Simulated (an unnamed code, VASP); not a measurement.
# SnO2 in two plane-wave programs

Aim: how closely do two programs agree when they are given the same cell, functional and k mesh? The cell is taken from a series of runs on this material, whose earlier steps may have relaxed, scaled, displaced or heated it; both programs get it as it stands.

Method: plane waves, with VASP 6.6.1 beside it; PBE, in the unnamed code.

### 1. Set-up

The cell holds 3 atoms: 1 Sn and 2 O. Cell: a = 3.101 Å, b = 3.101 Å, c = 28.700 Å, α = 90.0°, β = 90.0°, γ = 120.0°. Vacuum lies along c.

### 2. VASP: zone-centre phonons, PBE, pair 1

Second derivatives magnify differences that forces hide, and they need a tight electronic threshold.

Lines of VASP's logs that name or quote its potential files are left out.

Contents of INCAR:

```
SYSTEM = SnO2
PREC = Accurate
ENCUT = 600
EDIFF = 1E-08
NELM = 120
ISMEAR = 0
SIGMA = 0.01
LREAL = .FALSE.
ALGO = Normal
GGA = PE
NBANDS = 19
LORBIT = 11
LWAVE = .FALSE.
LCHARG = .FALSE.
ISIF = 2
LDIPOL = .TRUE.
IDIPOL = 3
DIPOL = 0.5 0.5 0.348
LVHAR = .TRUE.
IBRION = 8
LASPH = .TRUE.
GGA_COMPAT = .FALSE.
EFERMI = MIDGAP
NELMDL = -8
KPAR = 2
```

Contents of POSCAR:

```
SnO2
1.0
    3.1014260212      0.0000000000      0.0000000000
   -1.5507130106      2.6859137224      0.0000000000
    0.0000000000      0.0000000000     28.7000000000
Sn O
1 2
Direct
    0.3333333333      0.6666666667      0.3484320557
    0.6666666666      0.3333333334      0.3912986973
    0.6666666666      0.3333333334      0.3055654140
```

Contents of KPOINTS:

```
Automatic mesh
0
Gamma
12 12 1
0 0 0
```

The projector-augmented-wave data sets are Sn_d and O (PBE family, release 64).

Launch:

```sh
$ mpirun -np 2 vasp_std
```

Numbers of over 12 decimals in the logs are rounded to 6 here.

The program printed:

```text
[banner, memory and clock lines left out]
running    2 mpi-ranks, on    1 nodes
 distrk:  each k-point on    1 cores,    2 groups
 distr:  one band on    1 cores,    1 groups

 POSCAR found type information on POSCAR SnO
 POSCAR found :  2 types and       3 ions
 LDA part: xc-table for (Slater+PW92), standard interpolation
 POSCAR, INCAR and KPOINTS ok, starting setup
 FFT: planning ... GRIDC
 FFT: planning ... GRID_SOFT
 FFT: planning ... GRID
 WAVECAR not read
 entering main loop
       N       E                     dE             d eps       ncg     rms          rms(c)
DAV:   1     0.253749467118E+03    0.25375E+03   -0.12388E+04   810   0.126E+03
DAV:   2     0.185801534370E+02   -0.23517E+03   -0.22774E+03   993   0.286E+02
DAV:   3    -0.185100603857E+02   -0.37090E+02   -0.36465E+02   873   0.134E+02
DAV:   4    -0.196954209256E+02   -0.11854E+01   -0.11845E+01  1035   0.292E+01
DAV:   5    -0.197108279139E+02   -0.15407E-01   -0.15406E-01   978   0.348E+00
DAV:   6    -0.197114727268E+02   -0.64481E-03   -0.64481E-03  1041   0.647E-01
DAV:   7    -0.197114993955E+02   -0.26669E-04   -0.26669E-04  1056   0.977E-02
DAV:   8    -0.197114995792E+02   -0.18370E-06   -0.18378E-06  1011   0.890E-03    0.102E+01
DAV:   9    -0.167830774680E+02    0.29284E+01   -0.15026E+01  1129   0.664E+01    0.435E+00
DAV:  10    -0.167671680703E+02    0.15909E-01   -0.10470E+00   775   0.791E+00    0.220E+00
DAV:  11    -0.167359735601E+02    0.31195E-01   -0.14370E-01   984   0.306E+00    0.717E-01
DAV:  12    -0.167306853199E+02    0.52882E-02   -0.17944E-02  1157   0.183E+00    0.147E-01
DAV:  13    -0.167315443137E+02   -0.85899E-03   -0.26149E-03   925   0.497E-01    0.511E-02
DAV:  14    -0.167316761336E+02   -0.13182E-03   -0.51608E-04  1190   0.282E-01    0.232E-02
[...]
DAV:  22    -0.167320450251E+02   -0.32120E-06   -0.19546E-08   734   0.146E-03    0.848E-05
DAV:  23    -0.167320452470E+02   -0.22188E-06   -0.39179E-09   788   0.587E-04    0.151E-04
DAV:  24    -0.167320454142E+02   -0.16719E-06   -0.23096E-09   667   0.307E-04    0.483E-05
DAV:  25    -0.167320455759E+02   -0.16176E-06   -0.16280E-09   709   0.276E-04    0.991E-05
DAV:  26    -0.167320456146E+02   -0.38648E-07   -0.52427E-10   738   0.224E-04    0.140E-05
DAV:  27    -0.167320456321E+02   -0.17530E-07    0.63475E-11   717   0.845E-05    0.545E-06
DAV:  28    -0.167320456443E+02   -0.12243E-07    0.44520E-11   647   0.750E-05    0.533E-06
DAV:  29    -0.167320456475E+02   -0.31346E-08    0.10629E-10   657   0.474E-05
   1 F= -.16732046E+02 E0= -.16732046E+02  d E =0.000000E+00
 Linear response reoptimize wavefunctions to high precision
DAV:   1    -0.167320456494E+02   -0.19609E-08    0.12717E-10   656   0.354E-05
DAV:   2    -0.167320456495E+02   -0.52751E-10    0.12555E-10   589   0.167E-05
 Linear response DOF=           4
 Linear response progress:
  Degree of freedom:   1/  4
       N       E                     dE             d eps       ncg     rms          rms(c)
RMM:   1    -0.198544639621E+00   -0.19854E+00    0.17998E+00  3554   0.176E+01
RMM:   2    -0.204433579070E+00   -0.58889E-02   -0.17466E-02  5095   0.109E+00    0.955E-02
RMM:   3    -0.204124777659E+00    0.30880E-03   -0.14250E-03  5175   0.271E-01    0.526E-02
RMM:   4    -0.203700801258E+00    0.42398E-03   -0.14805E-04  5347   0.914E-02    0.270E-02
RMM:   5    -0.203477346909E+00    0.22345E-03   -0.32131E-05  5366   0.409E-02    0.625E-03
RMM:   6    -0.203475899585E+00    0.14473E-05   -0.48935E-06  5880   0.146E-02    0.283E-03
RMM:   7    -0.203486550063E+00   -0.10650E-04    0.41247E-08  5786   0.539E-03    0.324E-04
RMM:   8    -0.203486852888E+00   -0.30283E-06    0.68473E-07  6014   0.207E-03    0.299E-04
RMM:   9    -0.203489052431E+00   -0.21995E-05    0.59749E-07  5907   0.903E-04    0.224E-05
RMM:  10    -0.203489096453E+00   -0.44022E-07    0.60944E-07  6248   0.382E-04    0.227E-05
RMM:  11    -0.203489183348E+00   -0.86895E-07    0.45205E-07  6214   0.180E-04    0.143E-05
RMM:  12    -0.203489246121E+00   -0.62774E-07    0.40028E-07  6045   0.949E-05    0.323E-06
RMM:  13    -0.203489264410E+00   -0.18289E-07    0.34138E-07  5957   0.550E-05    0.258E-06
RMM:  14    -0.203489292474E+00   -0.28064E-07    0.29474E-07  5457   0.351E-05    0.430E-07
RMM:  15    -0.203489296137E+00   -0.36628E-08    0.24389E-07  4400   0.244E-05    0.401E-07
RMM:  16    -0.203489299452E+00   -0.33152E-08    0.20629E-07  4018   0.185E-05    0.830E-07
RMM:  17    -0.203489306549E+00   -0.70968E-08    0.16995E-07  3812   0.150E-05    0.725E-07
RMM:  18    -0.203489310479E+00   -0.39296E-08    0.14574E-07  3743   0.128E-05    0.808E-07
RMM:  19    -0.203489313630E+00   -0.31513E-08    0.11820E-07  3613   0.113E-05    0.895E-07
RMM:  20    -0.203489316057E+00   -0.24269E-08    0.97791E-08  3495   0.103E-05    0.101E-06
 first order change of Fermi-energy   0.28640E-05
 force on displaced ion       1 direction 1 : -10.103  -0.000   0.000
 Linear response progress:
  Degree of freedom:   2/  4
       N       E                     dE             d eps       ncg     rms          rms(c)
RMM:   1    -0.262448455073E+00   -0.26245E+00    0.26198E+00  1052   0.195E+01
RMM:   2    -0.257320319215E+00    0.51281E-02   -0.37937E-02  1391   0.150E+00    0.652E-01
RMM:   3    -0.251611772599E+00    0.57085E-02   -0.63392E-02  1349   0.136E+00    0.102E+00
RMM:   4    -0.235127288029E+00    0.16484E-01   -0.13620E-02  1388   0.786E-01    0.297E-01
RMM:   5    -0.231438380517E+00    0.36889E-02   -0.16301E-02  1449   0.741E-01    0.814E-02
RMM:   6    -0.231654089788E+00   -0.21571E-03   -0.15780E-03  1456   0.207E-01    0.398E-02
RMM:   7    -0.231526683822E+00    0.12741E-03   -0.53945E-04  1406   0.907E-02    0.128E-02
RMM:   8    -0.231547486725E+00   -0.20803E-04   -0.46222E-05  1491   0.328E-02    0.642E-03
RMM:   9    -0.231658406617E+00   -0.11092E-03   -0.51513E-05  1377   0.233E-02    0.271E-03
RMM:  10    -0.231692498360E+00   -0.34092E-04   -0.57876E-06  1455   0.895E-03    0.278E-03
RMM:  11    -0.231743606666E+00   -0.51108E-04   -0.14418E-05  1358   0.908E-03    0.106E-03
RMM:  12    -0.231743844217E+00   -0.23755E-06   -0.19456E-06  1494   0.371E-03    0.793E-04
RMM:  13    -0.231741908918E+00    0.19353E-05    0.95430E-07  1442   0.267E-03    0.334E-04
RMM:  14    -0.231732683797E+00    0.92251E-05   -0.22822E-06  1471   0.123E-03    0.130E-04
RMM:  15    -0.231728847244E+00    0.38366E-05    0.12647E-07  1468   0.503E-04    0.145E-04
RMM:  16    -0.231723544580E+00    0.53027E-05    0.18638E-07  1433   0.390E-04    0.954E-05
RMM:  17    -0.231722096337E+00    0.14482E-05   -0.42464E-07  1454   0.262E-04    0.345E-05
RMM:  18    -0.231721380951E+00    0.71539E-06    0.12558E-07  1490   0.128E-04    0.981E-06
RMM:  19    -0.231721208053E+00    0.17290E-06   -0.11321E-07  1458   0.715E-05    0.431E-06
RMM:  20    -0.231721083767E+00    0.12429E-06   -0.23652E-09  1441   0.443E-05    0.223E-06
RMM:  21    -0.231721084363E+00   -0.59527E-09    0.25583E-08  1466   0.152E-05    0.811E-07
 first order change of Fermi-energy   0.13070E+00
 force on displaced ion       1 direction 3 :  -0.000  -0.000 -19.512
 Linear response progress:
  Degree of freedom:   3/  4
       N       E                     dE             d eps       ncg     rms          rms(c)
RMM:   1    -0.365591867192E+00   -0.36559E+00    0.23700E-01  5958   0.384E+00
RMM:   2    -0.354347590253E+00    0.11244E-01   -0.91114E-03  4721   0.106E+00    0.170E-01
RMM:   3    -0.356075198474E+00   -0.17276E-02   -0.12790E-03  5005   0.287E-01    0.934E-02
RMM:   4    -0.357655886795E+00   -0.15807E-02   -0.40180E-04  4791   0.156E-01    0.155E-02
RMM:   5    -0.357614478774E+00    0.41408E-04   -0.35470E-05  5363   0.436E-02    0.541E-03
RMM:   6    -0.357534675833E+00    0.79803E-04   -0.69626E-06  5557   0.179E-02    0.168E-03
RMM:   7    -0.357546226942E+00   -0.11551E-04   -0.86548E-07  5710   0.637E-03    0.852E-04
RMM:   8    -0.357544545712E+00    0.16812E-05    0.77718E-07  5693   0.258E-03    0.366E-04
RMM:   9    -0.357543951057E+00    0.59466E-06    0.27273E-07  5810   0.110E-03    0.115E-04
RMM:  10    -0.357544825353E+00   -0.87430E-06    0.18244E-07  5799   0.449E-04    0.257E-05
RMM:  11    -0.357544814800E+00    0.10553E-07    0.69953E-08  6211   0.174E-04    0.849E-06
RMM:  12    -0.357544984705E+00   -0.16990E-06   -0.25598E-09  5816   0.798E-05    0.475E-06
RMM:  13    -0.357544958842E+00    0.25862E-07    0.66712E-08  5968   0.387E-05    0.782E-07
RMM:  14    -0.357544974410E+00   -0.15568E-07    0.49353E-09  5312   0.204E-05    0.676E-07
RMM:  15    -0.357544966513E+00    0.78974E-08    0.89418E-09  4332   0.139E-05    0.183E-07
 first order change of Fermi-energy  -0.87578E-04
 force on displaced ion       2 direction 1 :  -2.454  -0.002  -0.001
 Linear response progress:
  Degree of freedom:   4/  4
       N       E                     dE             d eps       ncg     rms          rms(c)
RMM:   1    -0.409869027778E+00   -0.40987E+00    0.32933E-01  1639   0.442E+00
RMM:   2    -0.392370257412E+00    0.17499E-01   -0.24329E-02  1395   0.117E+00    0.412E-01
RMM:   3    -0.393793033821E+00   -0.14228E-02   -0.18569E-02  1344   0.769E-01    0.432E-01
RMM:   4    -0.390610783685E+00    0.31823E-02   -0.40637E-03  1294   0.391E-01    0.640E-02
RMM:   5    -0.391101408971E+00   -0.49063E-03   -0.18324E-04  1327   0.101E-01    0.282E-02
RMM:   6    -0.391416525971E+00   -0.31512E-03   -0.50585E-05  1428   0.470E-02    0.887E-03
RMM:   7    -0.391436176187E+00   -0.19650E-04   -0.58433E-06  1326   0.180E-02    0.270E-03
RMM:   8    -0.391460306405E+00   -0.24130E-04   -0.12928E-06  1435   0.694E-03    0.134E-03
RMM:   9    -0.391521706715E+00   -0.61400E-04   -0.23697E-06  1330   0.570E-03    0.764E-04
RMM:  10    -0.391530703053E+00   -0.89963E-05   -0.60524E-07  1454   0.234E-03    0.360E-04
RMM:  11    -0.391540634722E+00   -0.99317E-05    0.63324E-07  1351   0.193E-03    0.192E-04
RMM:  12    -0.391540761013E+00   -0.12629E-06    0.14080E-06  1431   0.908E-04    0.134E-04
RMM:  13    -0.391539070591E+00    0.16904E-05    0.21245E-07  1497   0.673E-04    0.569E-05
RMM:  14    -0.391537157263E+00    0.19133E-05    0.13631E-06  1388   0.337E-04    0.298E-05
RMM:  15    -0.391535484236E+00    0.16730E-05   -0.13317E-07  1497   0.170E-04    0.212E-05
RMM:  16    -0.391533671827E+00    0.18124E-05   -0.58853E-08  1346   0.156E-04    0.946E-06
RMM:  17    -0.391532971374E+00    0.70045E-06    0.10558E-07  1430   0.105E-04    0.422E-06
RMM:  18    -0.391532804651E+00    0.16672E-06   -0.37017E-08  1513   0.439E-05    0.271E-06
RMM:  19    -0.391532704423E+00    0.10023E-06   -0.21824E-08  1401   0.412E-05    0.133E-06
RMM:  20    -0.391532721527E+00   -0.17104E-07   -0.20624E-10  1423   0.159E-05    0.783E-07
RMM:  21    -0.391532743580E+00   -0.22054E-07    0.79210E-09  1438   0.152E-05    0.517E-07
RMM:  22    -0.391532776210E+00   -0.32630E-07    0.16541E-09  1366   0.974E-06    0.298E-07
RMM:  23    -0.391532812976E+00   -0.36766E-07   -0.11383E-09  1345   0.955E-06    0.126E-07
RMM:  24    -0.391532820931E+00   -0.79554E-08   -0.21334E-09  1107   0.758E-06    0.608E-08
 first order change of Fermi-energy  -0.82615E+00
 force on displaced ion       2 direction 3 :   0.000  -0.000 -18.571
 Linear response finished
```

From OUTCAR (step 2):

```text
ion  position               nearest neighbor table
   1  0.333  0.667  0.348-   2 2.17   2 2.17   2 2.17   3 2.17   3 2.17   3 2.17
   2  0.667  0.333  0.391-   1 2.17   1 2.17   1 2.17
   3  0.667  0.333  0.306-   1 2.17   1 2.17   1 2.17

  LATTYP: Found a hexagonal cell.
 ALAT       =     3.1014260212
 C/A-ratio  =     9.2538077013

 Subroutine GETGRP returns: Found 12 space group operations
 (whereof  6 operations were pure point group operations)

The static configuration has the point symmetry C_3v.
 The point group associated with its full space group is D_3h.

 Found     19 irreducible k-points:

   k-points           NKPTS =     19   k-points in BZ     NKDIM =     19   number of bands    NBANDS=     19

   dimension x,y,z NGX =    28 NGY =   28 NGZ =  240
   dimension x,y,z NGXF=    56 NGYF=   56 NGZF=  480

   ENCUT  =  600.0 eV  44.10 Ry    6.64 a.u.   6.19  6.19 57.32*2*pi/ulx,y,z

   NELECT =      26.0000    total number of electrons

 k-points in reciprocal lattice and weights: Automatic mesh
   0.00000000  0.00000000  0.00000000       0.007
   0.08333333  0.00000000  0.00000000       0.042
   0.16666667  0.00000000  0.00000000       0.042
   0.25000000  0.00000000  0.00000000       0.042
   0.33333333  0.00000000  0.00000000       0.042
   0.41666667  0.00000000  0.00000000       0.042
   0.50000000  0.00000000  0.00000000       0.021
   0.08333333  0.08333333  0.00000000       0.042
   0.16666667  0.08333333  0.00000000       0.083
[...]
0.33333333  0.25000000  0.00000000       0.083
   0.33333333  0.33333333  0.00000000       0.014

 dipolmoment           0.000000      0.000000     -0.000000 electrons x Angstroem

 average (electrostatic) potential at core
       1-112.3974       2 -80.2997       3 -80.2997

  Total        0.1467243      0.1467243      0.0906457      0.0000000      0.0000000      0.0000000
  in kB        0.9832800      0.9832800      0.6074664      0.0000000      0.0000000      0.0000000
  external PRESSURE =       0.8580088 kB  Pullay stress =       0.0000000 kB

  energy-cutoff  :      600.00
  volume of cell :      239.08
      direct lattice vectors                 reciprocal lattice vectors
     3.101426021  0.000000000  0.000000000     0.322432324  0.186156389  0.000000000
    -1.550713011  2.685913722  0.000000000     0.000000000  0.372312778  0.000000000
     0.000000000  0.000000000 28.700000000     0.000000000  0.000000000  0.034843206

 POSITION                                       TOTAL-FORCE (eV/Angst)
 -----------------------------------------------------------------------------------
     -0.00000      1.79061     10.00000        -0.000000      0.000000     -0.000000
      1.55071      0.89530     11.23027        -0.000000     -0.000000      0.069085
      1.55071      0.89530      8.76973         0.000000     -0.000000     -0.069085
 -----------------------------------------------------------------------------------
    total drift:                                0.000001     -0.000001     -0.000089

 Eigenvectors and eigenvalues of the dynamical matrix
 ----------------------------------------------------

   1 f  =   18.614761 THz   116.959994 2PiTHz  620.921597 cm-1    76.984432 meV
             X         Y         Z           dx          dy          dz
     -0.000000  1.790609 10.000000    -0.000000    0.000000    0.000000
      1.550713  0.895305 11.230273     0.000000    0.000000   -0.707107
      1.550713  0.895305  8.769727     0.000000    0.000000    0.707107

   2 f  =   16.196288 THz   101.764280 2PiTHz  540.250020 cm-1    66.982435 meV
             X         Y         Z           dx          dy          dz
     -0.000000  1.790609 10.000000    -0.000000    0.000000    0.396728
      1.550713  0.895305 11.230273     0.000000    0.000000   -0.649079
      1.550713  0.895305  8.769727     0.000000    0.000000   -0.649079

   3 f  =    9.887103 THz    62.122502 2PiTHz  329.798264 cm-1    40.889755 meV
             X         Y         Z           dx          dy          dz
     -0.000000  1.790609 10.000000     0.000001   -0.461284   -0.000000
      1.550713  0.895305 11.230273    -0.000001    0.627382    0.000000
      1.550713  0.895305  8.769727    -0.000001    0.627382   -0.000000

   4 f  =    9.887103 THz    62.122502 2PiTHz  329.798264 cm-1    40.889755 meV
             X         Y         Z           dx          dy          dz
     -0.000000  1.790609 10.000000    -0.461284   -0.000001    0.000000
      1.550713  0.895305 11.230273     0.627382    0.000001   -0.000000
      1.550713  0.895305  8.769727     0.627382    0.000001    0.000000

   5 f/i=    0.005489 THz     0.034488 2PiTHz    0.183091 cm-1     0.022700 meV
             X         Y         Z           dx          dy          dz
     -0.000000  1.790609 10.000000    -0.775236   -0.431539   -0.000000
      1.550713  0.895305 11.230273    -0.284997   -0.158645   -0.000000
      1.550713  0.895305  8.769727    -0.284997   -0.158645   -0.000000

   6 f/i=    0.005489 THz     0.034488 2PiTHz    0.183091 cm-1     0.022700 meV
             X         Y         Z           dx          dy          dz
     -0.000000  1.790609 10.000000     0.431539   -0.775236    0.000000
      1.550713  0.895305 11.230273     0.158645   -0.284997    0.000000
      1.550713  0.895305  8.769727     0.158645   -0.284997    0.000000

   7 f/i=    1.150838 THz     7.230930 2PiTHz   38.387830 cm-1     4.759482 meV
             X         Y         Z           dx          dy          dz
     -0.000000  1.790609 10.000000    -0.000000    0.000000    0.917936
      1.550713  0.895305 11.230273    -0.000000    0.000000    0.280529
      1.550713  0.895305  8.769727     0.000000   -0.000000    0.280529

   8 f/i=    1.408724 THz     8.851274 2PiTHz   46.989973 cm-1     5.826011 meV
             X         Y         Z           dx          dy          dz
     -0.000000  1.790609 10.000000    -0.000000   -0.000000    0.000000
      1.550713  0.895305 11.230273     0.707107    0.000013    0.000000
      1.550713  0.895305  8.769727    -0.707107   -0.000013    0.000000

   9 f/i=    1.408724 THz     8.851274 2PiTHz   46.989973 cm-1     5.826011 meV
             X         Y         Z           dx          dy          dz
     -0.000000  1.790609 10.000000    -0.000000    0.000000   -0.000000
      1.550713  0.895305 11.230273    -0.000013    0.707107   -0.000000
      1.550713  0.895305  8.769727     0.000013   -0.707107   -0.000000

 ELASTIC MODULI CONTR FROM IONIC RELAXATION (kBar)
 Direction    XX          YY          ZZ          XY          YZ          ZX
 --------------------------------------------------------------------------------
 XX         -21.7097     -6.0654    -83.7849     -0.0000      0.0000     -0.0000
 YY          -6.0654    -21.7097    -83.7849      0.0000     -0.0000     -0.0000
 ZZ         -83.7849    -83.7849   -505.4827     -0.0000     -0.0000     -0.0000
 XY          -0.0000      0.0000     -0.0000     -7.8221      0.0000      0.0000
 YZ           0.0000     -0.0000     -0.0000      0.0000     -0.0000     -0.0000
 ZX          -0.0000     -0.0000     -0.0000      0.0000      0.0000      0.0000
 --------------------------------------------------------------------------------

 vacuum level on the upper side and lower side of the slab         2.214         2.214
```

The gap is read on the k-mesh alone, so it is an upper bound where the band edges lie off the mesh. Energies printed during the response cycles are not total energies of the cell.

### A fault in the set-up: the dipole correction in a response run

The input of VASP's phonon run in step 2 combines linear response (IBRION = 8) with the dipole correction (LDIPOL). VASP doesn't warn of that, but in this version the combination can spoil the modes that move atoms along the normal. The modes show it: a free slab can be moved in any direction at no cost, so three of them must be zero, yet only two lie within 10 cm⁻¹ of zero.

The rerun leaves the dipole correction out. Changes to INCAR:

```diff
-LDIPOL = .TRUE.
-IDIPOL = 3
-DIPOL = 0.5 0.5 0.348
-LVHAR = .TRUE.
-KPAR = 2
+KPAR = 8
```

KPAR shares the k points among the ranks. The runs side by side:

| run | LDIPOL |
| --- | --- |
| first run | on |
| rerun | off |
| finite displacements | on |

The modes in cm⁻¹, with imaginary ones negative and each column sorted, so that a row need not be the same vibration throughout:

| no. | first run | rerun | finite displacements |
| --- | --- | --- | --- |
| 1 | -47.0 | -47.2 | -53.1 |
| 2 | -47.0 | -47.2 | -53.1 |
| 3 | -38.4 | -0.2 | -0.1 |
| 4 | -0.2 | -0.2 | -0.1 |
| 5 | -0.2 | 0.0 | 0.0 |
| 6 | 329.8 | 329.8 | 329.8 |
| 7 | 329.8 | 329.8 | 329.8 |
| 8 | 540.3 | 512.2 | 514.7 |
| 9 | 620.9 | 620.2 | 620.1 |

Finite displacements (IBRION = 6) are an independent check, and do work with the dipole correction. Row by row, the rerun and that check differ most at no. 1 (-47.2 against -53.1 cm⁻¹) and no. 2 (-47.2 against -53.1 cm⁻¹). Where the two methods differ, the frequency stays in doubt. The first run was on 2 MPI ranks of AMD EPYC 7R43 (Zen 3), shared host. The new runs used another build of VASP 6.6.1, on 8 MPI ranks of AMD EPYC (Zen 4) in a virtual machine, shared host.

Row by row, the first run and the rerun differ most at no. 3 (-38.4 against -0.2 cm⁻¹) and no. 8 (540.3 against 512.2 cm⁻¹). The new values replace the first ones. The other numbers above are still those of the first settings.

(Continued in part 2 of 3.)

[Lines on the potential files, build, host, timing and source positions are cut from VASP's logs without a mark.]

[Logs are printed without paths, hosts, clocks, repeated set-up lines and the standing remarks that a program may print on its own settings, such as how far it seeks lower states.]

[Hosts, paths, dates, database ids (printed as entryN), source tags and the programs' standing remarks are cut or masked in the printed files.]

[VASP runs that did not converge can be left out without a line of their own.]
